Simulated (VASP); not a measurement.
Os4C: relaxation of cell and atoms with PBE

Os4C:

```
Os C
1.0
    -2.61001    2.61001    2.61001
     2.61001   -2.61001    2.61001
     2.61001    2.61001   -2.61001
Os C
4 1
Cartesian
  1.3050 1.3050 1.3050
  1.3050 1.3050 -1.3050
  1.3050 -1.3050 1.3050
  -1.3050 1.3050 1.3050
  0.0000 0.0000 0.0000
```

| Item | Value |
| --- | --- |
| Program | VASP 6.6.1 |
| Task | relaxation of cell and atoms |
| Functional | PBE |
| Potentials or basis | VASP PAW PBE potentials, release 64 (Os, C) |
| Cutoff | 600 eV |
| k mesh | 6 × 6 × 6 |
| Occupations | gaussian, width 0.1 eV |
| Spin | no spin polarisation |
| Dipole correction | no |
| Further INCAR settings | ALGO = Normal; EDIFF = 1e-06; IBRION = 2; EDIFFG = -0.04; NSW = 90; ISIF = 3 |

| Property | Result |
| --- | --- |
| Relaxed volume | 14.12 Å³/atom |
| Relaxed cell | a = 4.509 Å, b = 4.509 Å, c = 4.509 Å, α = 109.47°, β = 109.47°, γ = 109.47° |
| Space group after relaxing (to 0.05 Å) | Im-3m (No. 229) |
| Energy gained by relaxing | 0.8 meV/atom |
| Ionic steps | 3 |
| Pressure after relaxing | 0.0 GPa |

Step by step:
```csv
step,energy change (eV),largest force (eV/Å),pressure (GPa),volume (Å³)
1,0.0000,0.0000,-2.33,71.12
2,0.0312,0.0000,7.37,69.01
3,-0.0040,0.0000,-0.01,70.58
```

Final structure:
```
CELL_PARAMETERS angstrom
-2.60341 2.60341 2.60341
2.60341 -2.60341 2.60341
2.60341 2.60341 -2.60341
ATOMIC_POSITIONS crystal
Os 0.50000 0.50000 0.50000
Os 0.00000 0.00000 0.50000
Os 0.00000 0.50000 0.00000
Os 0.50000 0.00000 0.00000
C 0.00000 0.00000 0.00000
```

Levels at points of the mesh, in eV from the Fermi level:
| k point | band 14 | band 15 | band 16 | band 17 | band 18 | band 19 | band 20 | band 21 |
| --- | --- | --- | --- | --- | --- | --- | --- | --- |
| (0.00, 0.00, 0.00) | -0.93 | -0.93 | -0.40 | -0.40 | -0.40 | 1.85 | 1.85 | 1.85 |
| (0.50, 0.00, 0.00) | -1.90 | -1.85 | -1.07 | -1.00 | -0.33 | -0.20 | 0.40 | 0.41 |
| (0.50, 0.50, 0.50) | -1.18 | -1.18 | -0.97 | -0.97 | -0.97 | 1.86 | 2.31 | 2.31 |

Wall time 36 s on 1 thread of Intel(R) Xeon(R) 6975P-C (Granite Rapids), with other jobs on the host, peak memory 0.23 GiB.

Caveat: the bands computed are all filled at some k points, so no gap is given; spin-orbit coupling is left out, which moves the levels of the heavy elements.

A closer look at the VASP input:

The output of the VASP run above holds a warning:

```
Your highest band is occupied at some k-points! Unless you are
performing a calculation for an insulator or semiconductor, without
unoccupied bands, you have included TOO FEW BANDS!! Please increase
the parameter NBANDS in file INCAR to ensure that the highest band
is unoccupied at all k-points. It is always recommended to include
a few unoccupied bands to accelerate the convergence of
molecular-dynamics runs (even for insulators or semiconductors),
since the presence of unoccupied bands improves wavefunction
prediction and helps to suppress 'band-crossings'.
```

With 22 bands the highest one wasn't always empty. A run without an empty band can't tell whether further states should be occupied, and if they should, its results are off.

So the calculation was run again with this line in the INCAR, and nothing else changed:

```
NBANDS = 31
```

The warning no longer appears.

|  | first run | second run |
| --- | --- | --- |
| relaxed volume per atom (Å³) | 14.12 | 14.12 |
| relaxed length of the first cell vector (Å) | 4.509 | 4.509 |

Here the values hardly move, which could only be known by checking.

Both runs used VASP 6.6.1, the later one in a build with local bug fixes. The second took 48 s on one core of an Intel Xeon 6975P-C, on a shared host.

The calculation was launched with:

```sh
cat potpaw_PBE.64/Os/POTCAR potpaw_PBE.64/C/POTCAR > POTCAR
mpirun -np 1 vasp_std > vasp.out
```
